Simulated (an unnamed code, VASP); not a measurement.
Al5Cu in VASP and in the unnamed code

INCAR

```
SYSTEM = Al5Cu
PREC     = Accurate       ! precision mode
ENCUT    = 600            ! plane-wave cutoff, eV
EDIFF    = 1E-6           ! SCF threshold, eV
ISMEAR   = 0              ! smearing method
SIGMA    = 0.1            ! smearing width, eV
LREAL    = .False.        ! projectors in reciprocal space
LASPH    = .True.         ! aspherical terms in the spheres
NELM     = 80             ! most SCF steps
ALGO     = Normal         ! electronic algorithm
ISIF     = 3              ! what is computed and relaxed
LWAVE    = .False.        ! write WAVECAR
LCHARG   = .False.        ! write CHGCAR
GGA      = PE             ! functional
IBRION   = 2              ! ionic algorithm
NSW      = 90             ! ionic steps
EDIFFG   = -0.04          ! ionic threshold
```

Contents of KPOINTS:

```
Automatic mesh
0
Gamma
  6 6 2
  0 0 0
```

The input POSCAR:

```
Al5Cu
1.0
    2.7841488900      0.0000000000      0.0000000000
   -1.3920744400      2.4111436600      0.0000000000
    0.0000000000      0.0000000000     13.5376180000
Al Cu
5 1
Direct
    0.3333333300      0.6666666700      0.8333333300
    0.3333333300      0.6666666700      0.1666666700
    0.6666666700      0.3333333300      0.0000000000
    0.6666666700      0.3333333300      0.3333333300
    0.6666666700      0.3333333300      0.6666666700
    0.3333333300      0.6666666700      0.5000000000
```

Input for the unnamed code:

```yaml
crystal:
  lattice:
    - [2.78414889, 0.0, 0.0]
    - [-1.39207444, 2.41114366, 0.0]
    - [0.0, 0.0, 13.537618]
  atoms:
    - { symbol: Al, position: [0.33333333, 0.66666667, 0.83333333] }
    - { symbol: Al, position: [0.33333333, 0.66666667, 0.16666667] }
    - { symbol: Al, position: [0.66666667, 0.33333333, 0.0] }
    - { symbol: Al, position: [0.66666667, 0.33333333, 0.33333333] }
    - { symbol: Al, position: [0.66666667, 0.33333333, 0.66666667] }
    - { symbol: Cu, position: [0.33333333, 0.66666667, 0.5] }
basis:
  ecutwfc: 420
kpoints:
  mp_grid: { grid: [6, 6, 2] }
hamiltonian:
  xc: pbe
scf:
  occupations: { method: gaussian, width: 0.1 }
  lower_state_search: "off"
output:
  forces: true
  stress: true
  eigenvalues: true
relax:
  adjacent_minimum: "off"
  f_tol: 0.04
  max_steps: 70
  cell: { stress_tol: 0.4 }
```

Alike in both runs: task relaxation of cell and atoms; functional PBE; k mesh 6 × 6 × 2; occupations gaussian, width 0.1 eV; no spin polarisation.

|  | VASP | unnamed code |
| --- | --- | --- |
| version | VASP 6.6.1 | unnamed code |
| potentials or method | VASP PAW PBE potentials, release 64 (Al, Cu), cutoff 600 eV | scalar-relativistic, plane waves, PAW |
| valence electrons in the cell | 26 | 34 |

```tsv
	VASP	unnamed code	unnamed code less VASP
gap on the k mesh at the Fermi level, each at its own relaxed structure (eV)	none	none	-
relaxed volume (Å³/atom)	15.85	15.85	-0.003
relaxed cell length with the largest relative difference (Å)	13.629	13.616	-0.0126
```

A gap of «none» marks a metal or a gap that the smearing closes. VASP's potentials hold 26 valence electrons a cell and the unnamed code's 34, so a difference there can come from the potentials and not from the codes.

The k mesh is coarse, so the values compare programs but aren't converged. Noted on VASP's run: too few bands were computed for a metal, which may touch its energy and stress.

Run times:

|  | VASP | unnamed code |
| --- | --- | --- |
| wall time | not given | 14 s |
| run on | 1 core | 1 thread |
| processor | Intel Xeon 8259CL | Arm Neoverse V2 |
| launch command | `mpirun -np 1 vasp_std > vasp.out` | `dft run input.yaml --threads 1 --pin off --max-ram 2560MiB --backend cpu --events-out ev --progress --plain --runs-dir out` |

Each time is that of a single run on a host shared with other jobs, which can slow it. The unnamed code's time covers its whole relaxation, of 5 steps. The unnamed code was a development build. These times show the scale of the cost.

A second look at the settings:

There is a warning in the output of the VASP run above:

```
Your highest band is occupied at some k-points! Unless you are
performing a calculation for an insulator or semiconductor, without
unoccupied bands, you have included TOO FEW BANDS!! Please increase
the parameter NBANDS in file INCAR to ensure that the highest band
is unoccupied at all k-points. It is always recommended to include
a few unoccupied bands to accelerate the convergence of
molecular-dynamics runs (even for insulators or semiconductors),
since the presence of unoccupied bands improves wavefunction
prediction and helps to suppress 'band-crossings'.
```

With 17 bands the highest one wasn't always empty. A run without an empty band can't tell whether further states should be occupied, and if they should, its results are off.

The run was repeated with this line in the INCAR, all else as before:

```
NBANDS = 24
```

The warning no longer appears.

|  | first run | second run |
| --- | --- | --- |
| energy per atom, σ → 0 (eV) | -3.7642 | -3.7664 |
| relaxed volume per atom (Å³) | 15.85 | 15.82 |
| relaxed length of the third cell vector (Å) | 13.629 | 13.390 |

With the change the energy per atom falls by 0.0022 eV. As far as this setting goes, the second run's values are the better ones. The other settings and the input cell are as before, and weren't tested.

Both runs used VASP 6.6.1, the later one in a build with local bug fixes that don't change this comparison.
